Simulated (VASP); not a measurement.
MgC2:

```
CELL_PARAMETERS angstrom
3.66211 0.00000 0.00000
0.00000 3.66211 0.00000
0.00000 0.00000 4.36712
ATOMIC_POSITIONS crystal
Mg 0.00000 0.00000 0.50000
Mg 0.50000 0.50000 0.00000
C 0.38184 0.61816 0.50000
C 0.11816 0.11816 0.00000
C 0.61816 0.38184 0.50000
C 0.88184 0.88184 0.00000
```

Base run:

- Program: VASP 6.6.1
- Functional: LDA
- Potentials or basis: VASP PAW LDA potentials, release 64 (Mg_sv, C)
- Cutoff: 600 eV
- k mesh: 5 × 5 × 5
- Occupations: fermi-dirac, width 0.05 eV
- Spin: no spin polarisation

Its results: band gap on the k mesh 1.27 eV, indirect (least direct gap 1.59 eV); pressure 30.3 GPa; largest force 0.075 eV/Å.

Q: The run is repeated on the same cell with these changes: potentials or basis from VASP PAW LDA potentials, release 64 (Mg_sv, C) to VASP PAW LDA potentials, release 64 (Mg, C); cutoff from 600 eV to 520 eV; further incar settings from ALGO = Normal; EDIFF = 1e-06; NBANDS = 27 to ALGO = Normal; EDIFF = 1e-06; NBANDS = 19; valence electrons from 36 to 20. What comes out?

A: Band gap on the k mesh 1.28 eV, indirect (least direct gap 1.59 eV); pressure 29.9 GPa; largest force 0.097 eV/Å.

Caveats: the cutoff is under 1.25 times the usual one of these potentials, so pressure, stress and relaxed cells hold a basis-set (Pulay) error (some runs).

A k mesh can miss the band edges.

A second look at the settings:

There is a fault in the input of one of the VASP runs behind these results (MgC2, LDA, 5×5×5 mesh, Mg_sv). ENCUT = 600 eV leaves little margin over the default cutoff (ENMAX) of the Mg_sv potential. An incomplete basis shows most in the stress, where it acts as a false pressure (Pulay stress), and so also in a relaxed cell. The usual choice for stresses is about 1.3 times the largest ENMAX.

The run was repeated with this line in the INCAR, and nothing else changed:

```
ENCUT = 650
```

|  | first run | second run |
| --- | --- | --- |
| pressure (GPa) | 30.34 | 30.07 |
| gap on the k mesh (eV) | 1.27 | 1.27 |
| largest force on an atom (eV/Å) | 0.075 | 0.075 |

With the change the pressure falls by 0.27 GPa. As far as this setting goes, the second run's values are the better ones. The other settings and the input cell are as before, and weren't tested.

Both runs used VASP 6.6.1, the later one in a build with local bug fixes that don't change this comparison. The second took 13 s on one core of an Intel Xeon 6975P-C, on a shared host.

The runs were launched with `mpirun -np 1 vasp_std > vasp.out`.
